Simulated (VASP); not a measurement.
# PbSe (Fm-3m) in VASP: further runs

Runs on PbSe. Level: PBE. Tasks: G0W0 quasiparticle levels.

Everything below comes from runs of VASP 6.6.1. Logs are shortened: lines on timing, memory, paths and dates and some standing lists are left out, and cuts for length are marked.

## (1) The cell of the first run

It takes space group Fm-3m (No. 225, cubic). Conventional cell: a = 6.218 Å, b = 6.218 Å, c = 6.218 Å, α = 90.00°, β = 90.00°, γ = 90.00°. Pb (site symmetry m-3m) has 6 Se at 3.11 Å within 4.1 Å. Within 4.1 Å of Se (site symmetry m-3m) lie 6 Pb at 3.11 Å.

## (2) G0W0 quasiparticle levels, PBE

Input file POSCAR:

```
PbSe
1.0
    0.0000000000      3.1089437882      3.1089437882
    3.1089437882      0.0000000000      3.1089437882
    3.1089437882      3.1089437882      0.0000000000
Pb Se
1 1
Direct
    0.0000000000      0.0000000000      0.0000000000
    0.5000000000      0.5000000000      0.5000000000
```

Input file INCAR.step1:

```
SYSTEM = PbSe
ALGO     = Normal         ! electronic algorithm
EDIFF    = 1E-8           ! SCF threshold, eV
ENCUT    = 500            ! plane-wave cutoff, eV
GGA      = PE             ! functional
ISMEAR   = 0              ! smearing method
LASPH    = .True.         ! aspherical terms in the spheres
LCHARG   = .False.        ! write CHGCAR
LREAL    = .False.        ! projectors in reciprocal space
LWAVE    = .True.         ! write WAVECAR
NELM     = 60             ! most SCF steps
PREC     = Accurate       ! precision mode
SIGMA    = 0.01           ! smearing width, eV
```

Input file INCAR.step2:

```
SYSTEM = PbSe
ALGO     = Exact          ! electronic algorithm
EDIFF    = 1E-8           ! SCF threshold, eV
ENCUT    = 500            ! plane-wave cutoff, eV
GGA      = PE             ! functional
ISMEAR   = 0              ! smearing method
ISTART   = 1            
LASPH    = .True.         ! aspherical terms in the spheres
LCHARG   = .False.        ! write CHGCAR
LOPTICS  = .True.         ! frequency-dependent dielectric function
LREAL    = .False.        ! projectors in reciprocal space
LWAVE    = .True.         ! write WAVECAR
NBANDS   = 108            ! bands
NELM     = 1              ! most SCF steps
PREC     = Accurate       ! precision mode
SIGMA    = 0.01           ! smearing width, eV
```

Input file INCAR.step3:

```
SYSTEM = PbSe
ALGO     = EVGW0          ! electronic algorithm
EDIFF    = 1E-8           ! SCF threshold, eV
ENCUT    = 500            ! plane-wave cutoff, eV
ENCUTGW  = 80.0           ! cutoff of the response function
GGA      = PE             ! functional
ISMEAR   = 0              ! smearing method
ISTART   = 1            
LASPH    = .True.         ! aspherical terms in the spheres
LCHARG   = .False.        ! write CHGCAR
LREAL    = .False.        ! projectors in reciprocal space
LWAVE    = .False.        ! write WAVECAR
NBANDS   = 108            ! bands
NBANDSGW = 19           
NELMGW   = 1            
NOMEGA   = 48             ! frequency points
PREC     = Accurate       ! precision mode
PRECFOCK = Fast         
SIGMA    = 0.01           ! smearing width, eV
```

Input file KPOINTS:

```
k-points
0
Gamma
  4 4 4
  0 0 0
```

Potentials or basis: VASP PAW PBE potentials, release 64 (Pb_d_GW, Se_GW).

Launch:

```
$ cat potpaw_PBE.64/Pb_d_GW/POTCAR potpaw_PBE.64/Se_GW/POTCAR > POTCAR
$ cp INCAR.step1 INCAR
$ mpirun -np 1 vasp_std > vasp.out
$ cp INCAR.step2 INCAR
$ mpirun -np 1 vasp_std > vasp.out
$ cp INCAR.step3 INCAR
$ mpirun -np 1 vasp_std > vasp.out
```

OUTCAR:

```text
SYSTEM = PbSe
   EDIFF = 1E-8
   ENCUT = 500
   ENCUTGW = 80.0
   GGA = PE
   ISMEAR = 0
   ISTART = 1
   LASPH = .True.
   LREAL = .False.
   NELMGW = 1
   PREC = Accurate
   PRECFOCK = Fast

 ion  position               nearest neighbor table
   1  0.000  0.000  0.000-
   2  0.500  0.500  0.500-

  LATTYP: Found a face centered cubic cell.
 ALAT       =     6.2178875764

  Lattice vectors:

 A1 = (   0.0000000000,   3.1089437882,   3.1089437882)
 A2 = (   3.1089437882,   0.0000000000,   3.1089437882)
 A3 = (   3.1089437882,   3.1089437882,   0.0000000000)

Analysis of symmetry for initial positions (statically):
=====================================================================
 Subroutine PRICEL returns:
 Original cell was already a primitive cell.

 Routine SETGRP: Setting up the symmetry group for a
 face centered cubic supercell.

 Subroutine GETGRP returns: Found 48 space group operations
 (whereof 48 operations were pure point group operations)
 out of a pool of 48 trial point group operations.

The static configuration has the point symmetry O_h .

Analysis of symmetry for dynamics (positions and initial velocities):
=====================================================================
 Subroutine PRICEL returns:
 Original cell was already a primitive cell.

 Routine SETGRP: Setting up the symmetry group for a
 face centered cubic supercell.

 Subroutine GETGRP returns: Found 48 space group operations
 (whereof 48 operations were pure point group operations)
 out of a pool of 48 trial point group operations.

The dynamic configuration has the point symmetry O_h .

 Subroutine INISYM returns: Found 48 space group operations
 (whereof 48 operations are pure point group operations),
 and found     1 'primitive' translations

----------------------------------------------------------------------------------------

                                     Primitive cell

  volume of cell :      60.0992

  direct lattice vectors                    reciprocal lattice vectors
     0.000000000  3.108943788  3.108943788    -0.160826324  0.160826324  0.160826324
     3.108943788  0.000000000  3.108943788     0.160826324 -0.160826324  0.160826324
     3.108943788  3.108943788  0.000000000     0.160826324  0.160826324 -0.160826324

  length of vectors
     4.396710470  4.396710470  4.396710470     0.278559364  0.278559364  0.278559364

  position of ions in fractional coordinates (direct lattice)
     0.000000000  0.000000000  0.000000000
     0.500000000  0.500000000  0.500000000

  ion indices of the primitive-cell ions
   primitive index   ion index
                 1           1
                 2           2

----------------------------------------------------------------------------------------

 KPOINTS: k-points

Automatic generation of k-mesh.
 Grid dimensions read from file:
 generate k-points for:    4    4    4

 Generating k-lattice:

  Cartesian coordinates                     Fractional coordinates (reciprocal lattice)
    -0.040206581  0.040206581  0.040206581     0.250000000  0.000000000  0.000000000
     0.040206581 -0.040206581  0.040206581     0.000000000  0.250000000  0.000000000
     0.040206581  0.040206581 -0.040206581     0.000000000  0.000000000  0.250000000

  Length of vectors
     0.069639841  0.069639841  0.069639841

  Shift w.r.t. Gamma in fractional coordinates (k-lattice)
     0.000000000  0.000000000  0.000000000

 Subroutine IBZKPT returns following result:
 ===========================================

 Found      8 irreducible k-points:

 Following reciprocal coordinates:
            Coordinates               Weight
  0.000000  0.000000  0.000000      1.000000
  0.250000  0.000000  0.000000      8.000000
  0.500000  0.000000  0.000000      4.000000
  0.250000  0.250000  0.000000      6.000000
  0.500000  0.250000  0.000000     24.000000
 -0.250000  0.250000  0.000000     12.000000
  0.500000  0.500000  0.000000      3.000000
 -0.250000  0.500000  0.250000      6.000000
   k-points           NKPTS =      8   k-points in BZ     NKDIM =     64   number of bands    NBANDS=    108
   number of dos      NEDOS =    301   number of ions     NIONS =      2
   total plane-waves  NPLWV =  32768
   dimension x,y,z NGX =    32 NGY =   32 NGZ =   32
   dimension x,y,z NGXF=    64 NGYF=   64 NGZF=   64
   ions per type =               1   1
   NGX,Y,Z   is equivalent  to a cutoff of  12.10, 12.10, 12.10 a.u.
   NGXF,Y,Z  is equivalent  to a cutoff of  24.20, 24.20, 24.20 a.u.
 SYSTEM =  PbSe
   PREC   = accura    normal or accurate (medium, high low for compatibility)
   ISTART =      1    job   : 0-new  1-cont  2-samecut
   ICHARG =      0    charge: 1-file 2-atom 10-const
   ISPIN  =      1    spin polarized calculation?
   LNONCOLLINEAR =      F non collinear calculations
   LSORBIT =      F    spin-orbit coupling
   LASPH  =      T    aspherical Exc in radial PAW
   ENCUT  =  500.0 eV  36.75 Ry    6.06 a.u.   8.02  8.02  8.02*2*pi/ulx,y,z
   NELM   =     60;   NELMIN=  2; NELMDL=  0     # of ELM steps
   EDIFF  = 0.1E-07   stopping-criterion for ELM
   LREAL  =      F    real-space projection
   EDIFFG = 0.1E-06   stopping-criterion for IOM
   NSW    =      0    number of steps for IOM
   IBRION =     -1    ionic relax: 0-MD 1-quasi-New 2-CG
   NFREE  =      0    steps in history (QN), initial steepest desc. (CG)
   ISIF   =      0    stress and relaxation
   ISYM   =      3    0-nonsym 1-usesym 2-fastsym
   POTIM  = 0.5000    time-step for ionic-motion
   TEBEG  =    0.0;   TEEND  =   0.0 temperature during run
   PSTRESS=    0.0 pullay stress
   NELECT =      22.0000    total number of electrons
   NUPDOWN=      -1.0000    fix difference up-down
   EMIN   =  10.00;   EMAX   =-10.00  energy-range for DOS
   EFERMI =   0.00;   METHOD = LEGACY
   ISMEAR =     0;   SIGMA  =   0.01  broadening in eV -4-tet -1-fermi 0-gaus
   EFERMI_NEDOS =   21; number of points for ismear=-14 and -15
   IALGO  =     38    algorithm
   IMIX   =      4    mixing-type and parameters
     AMIX     =   0.40;   BMIX     =  1.00
     AMIX_MAG =   1.60;   BMIX_MAG =  1.00
  volume/ion in A,a.u.               =      30.05       202.78
  Fermi-wavevector in a.u.,A,eV,Ry     =   1.171097  2.213052 18.659956  1.371468
  Thomas-Fermi vector in A             =   2.307546
   LORBIT       =      0    0 simple, 1 ext, 2 COOP (PROOUT), +10 PAW based schemes
   GGA     = PE    functional components
   LHFCALC =     T    Hartree Fock is set to
   PRECFOCK=fast      Normal, Fast or Accurate (Low or Medium for compatibility)
   ENCUT4O =  -1.0   cutoff for four orbital integrals eV
   NKREDX  =     1    reduce k-point grid by
   NKREDY  =     1    reduce k-point grid by
   NKREDZ  =     1    reduce k-point grid by
   AEXX    =    1.0000 exact exchange contribution
   HFSCREEN=    0.0000 screening length (either q_TF or 0.3 A-1)
   HFSCREENC=   0.0000 screening length for correlation (either q_TF or 0.3 A-1)
   ENCUTFOCK=  -1.0 apply spherical cutoff to Coloumb kernel
   IVDW    =     0    specifies the selected vdW correction
   LEPSILON=     F    determine dielectric tensor
   LRPA    =     F    only Hartree local field effects (RPA)
   LRPAFORCE           =     F    calculate RPA forces
   ENCUTGW             =  80.0    cutoff for response function in eV
   ENCUTGWSOFT         =  64.0    soft cutoff for Coulomb kernel in GW response function in eV
   ENCUTLF             =  -1.0    cutoff for local field effects
   NELMGW              =     1    number of iterations in solving QP/BSE equation
   NELMHF              =     1    number of iterations in the inner HF iteration
   NKREDLFX            =     1    NKREDLFY  =   1   NKREDLFZ  =   1
 non-spin polarized calculation
 Gauss-broadening in eV      SIGMA  =   0.01
  energy-cutoff  :      500.00
  volume of cell :       60.10
 maximum number of plane-waves:      1540
  NGX = 18; NGY = 18; NGZ = 18
   NGX = 17   NGY = 17   NGZ = 17
 maximum number of plane-waves:       113
 NGX is ok and might be reduce to    14

 QP shifts <psi_nk| G(iteration)W_0 |psi_nk>: iteration 1
 for sc-GW calculations column KS-energies equals QP-energies in previous step
 and V_xc(KS)=  KS-energies - (<T + V_ion + V_H > + <T+V_H+V_ion>^1  + <V_x>^1)

 k-point   1 :       0.0000    0.0000    0.0000
  band No.  KS-energies  QP-energies   sigma(KS)   V_xc(KS)     V^pw_x(r,r')   Z            occupation Imag(sigma)

      1    -136.7063    -163.9418     -29.2816       5.4479     -36.1623       0.7842       2.0000       1.2329
      2     -14.0068     -22.7095     -20.6775      -9.8435     -25.2360       0.8033       2.0000       1.1244
      3     -14.0068     -22.7095     -20.6775      -9.8435     -25.2360       0.8033       2.0000       1.1244
      4     -14.0068     -22.7095     -20.6775      -9.8435     -25.2360       0.8033       2.0000       1.1244
      5     -14.0008     -22.6894     -20.7119      -9.8757     -25.3203       0.8018       2.0000       1.1456
      6     -14.0008     -22.6894     -20.7119      -9.8757     -25.3203       0.8018       2.0000       1.1456
[... 11 lines left out ...]
     18      10.8243      11.1552      -7.9012      -8.2897      -3.8178       0.8518       0.0000      -0.8752
     19      11.0223      11.3476      -5.8927      -6.2779      -1.6718       0.8443       0.0000      -0.9061

 k-point   2 :       0.2500    0.0000    0.0000
  band No.  KS-energies  QP-energies   sigma(KS)   V_xc(KS)     V^pw_x(r,r')   Z            occupation Imag(sigma)

      1    -136.7066    -163.9492     -29.2815       5.4459     -36.1623       0.7845       2.0000       1.2330
      2     -14.0120     -22.7075     -20.6930      -9.8668     -25.2922       0.8032       2.0000       1.1484
      3     -14.0120     -22.7075     -20.6930      -9.8668     -25.2922       0.8032       2.0000       1.1484
      4     -14.0051     -22.7106     -20.6782      -9.8433     -25.2371       0.8035       2.0000       1.1257
      5     -13.9918     -22.6972     -20.7071      -9.8568     -25.2783       0.8023       2.0000       1.1283
      6     -13.9918     -22.6972     -20.7071      -9.8568     -25.2783       0.8023       2.0000       1.1283
[... 11 lines left out ...]
     18      13.6880      14.2764      -7.6787      -8.3636      -3.2756       0.8591       0.0000      -1.1689
     19      14.4536      15.1175      -8.6923      -9.4700      -4.1739       0.8536       0.0000      -1.2136

 k-point   3 :       0.5000    0.0000    0.0000
  band No.  KS-energies  QP-energies   sigma(KS)   V_xc(KS)     V^pw_x(r,r')   Z            occupation Imag(sigma)

      1    -136.7065    -163.9404     -29.2815       5.4467     -36.1622       0.7842       2.0000       1.2330
      2     -14.0216     -22.7188     -20.6848      -9.8684     -25.2912       0.8041       2.0000       1.1588
      3     -14.0216     -22.7188     -20.6848      -9.8684     -25.2912       0.8041       2.0000       1.1588
      4     -14.0037     -22.7084     -20.6770      -9.8429     -25.2368       0.8034       2.0000       1.1279
      5     -13.9782     -22.6880     -20.7254      -9.8594     -25.2928       0.8016       2.0000       1.1250
      6     -13.9782     -22.6880     -20.7254      -9.8594     -25.2928       0.8016       2.0000       1.1250
[... 11 lines left out ...]
     18      12.8939      13.6517      -8.0213      -8.9221      -3.6872       0.8413       0.0000      -0.9829
     19      14.4292      14.8277      -7.5688      -8.0356      -2.9596       0.8535       0.0000      -1.2217

 k-point   4 :       0.2500    0.2500    0.0000
  band No.  KS-energies  QP-energies   sigma(KS)   V_xc(KS)     V^pw_x(r,r')   Z            occupation Imag(sigma)
[... 64 lines left out ...]
     18      12.9893      13.5839      -8.1061      -8.8094      -3.7671       0.8454       0.0000      -1.0084
     19      14.2745      14.9672      -8.2175      -9.0351      -3.6709       0.8471       0.0000      -1.1762

 k-point   7 :       0.5000    0.5000    0.0000
  band No.  KS-energies  QP-energies   sigma(KS)   V_xc(KS)     V^pw_x(r,r')   Z            occupation Imag(sigma)

      1    -136.7065    -163.9384     -29.2813       5.4460     -36.1622       0.7842       2.0000       1.2329
      2     -14.1011     -22.5876     -20.4661      -9.9234     -25.1744       0.8050       2.0000       1.2424
      3     -14.0216     -22.7169     -20.6506      -9.8367     -25.2113       0.8041       2.0000       1.1289
      4     -13.9850     -22.6841     -20.7345      -9.8801     -25.3421       0.8014       2.0000       1.1442
      5     -13.9695     -22.6835     -20.7312      -9.8550     -25.2874       0.8012       2.0000       1.1185
      6     -13.9695     -22.6835     -20.7312      -9.8550     -25.2874       0.8012       2.0000       1.1185
[... 11 lines left out ...]
     18      15.3164      16.1914      -8.0822      -9.1125      -3.4712       0.8493       0.0000      -1.2095
     19      15.3164      16.1914      -8.0822      -9.1125      -3.4712       0.8493       0.0000      -1.2095

 k-point   8 :      -0.2500    0.5000    0.2500
  band No.  KS-energies  QP-energies   sigma(KS)   V_xc(KS)     V^pw_x(r,r')   Z            occupation Imag(sigma)

      1    -136.7067    -163.9650     -29.2814       5.4453     -36.1622       0.7849       2.0000       1.2330
      2     -14.0724     -22.6168     -20.5313      -9.9132     -25.2153       0.8047       2.0000       1.2181
      3     -14.0006     -22.6968     -20.7180      -9.8796     -25.3317       0.8024       2.0000       1.1564
      4     -13.9963     -22.7033     -20.6900      -9.8456     -25.2483       0.8029       2.0000       1.1237
      5     -13.9963     -22.7033     -20.6900      -9.8456     -25.2483       0.8029       2.0000       1.1237
      6     -13.9695     -22.6833     -20.7313      -9.8550     -25.2876       0.8012       2.0000       1.1185
[... 11 lines left out ...]
     18      15.1394      15.8754      -8.8206      -9.6838      -4.2846       0.8526       0.0000      -1.1597
     19      15.3424      16.2650      -8.0811      -9.1685      -3.4687       0.8484       0.0000      -1.2018
```

It took 2.8 min on 1 thread of Intel Xeon 6975P-C (Granite Rapids), shared host; peak memory 0.67 GiB.

What came out:

```yaml
Quasiparticle_gap: 1.33 eV
Least_direct_quasiparticle_gap: 1.33 eV
Band_gap_of_the_starting_levels_on_the_mesh: 0.43 eV
Least_direct_gap_of_the_starting_levels_on_the_mesh: 0.43 eV
```

Caveat: the k points lie up to 0.44 Å⁻¹ apart; screening cutoff and mesh are small and nothing is extrapolated, so the quasiparticle values aren't converged; spin-orbit coupling is left out, which moves the levels of the heavy elements.

(Continued in part 2 of 2.)

Refining the calculation:

The output of one of the VASP runs behind these results (PbSe, GW on PBE, 4×4×4 mesh) holds a warning:

```
Automatic setting of frequency mesh for GW failed. Frequency mesh
properly not suitable for determining QP energies. Consider
increasing number of kpoints.
```

The frequency grid, with NOMEGA = 48 and OMEGAMAX left to VASP, is too coarse for a Kohn–Sham gap of 0.43 eV. The warning speaks of k-points, but it appears when OMEGAMAX/NOMEGA is more than about half the Kohn–Sham gap, and a denser frequency grid ends it on the same k mesh.

So the calculation was run again with these lines in the INCAR, and nothing else changed:

```
NOMEGA = 160
OMEGAMAX = 30
```

The warning no longer appears. A third run, with NOMEGA = 256, tests whether that is enough.

|  | first run | second run | third run |
| --- | --- | --- | --- |
| quasiparticle gap (eV) | 1.33 | 0.65 | 0.63 |

The coarse grid made the gap 0.68 eV wider than the second run's. Refining further moves it by only 0.02 eV, so about 0.63 eV is the value to keep from these settings. The k mesh, the bands and the response cutoff are unchanged, so this says nothing about their convergence.

All runs used VASP 6.6.1, the later ones in a build with local bug fixes that don't change this comparison. The second took 229 s on one core of an Intel Xeon 6975P-C, on a shared host.
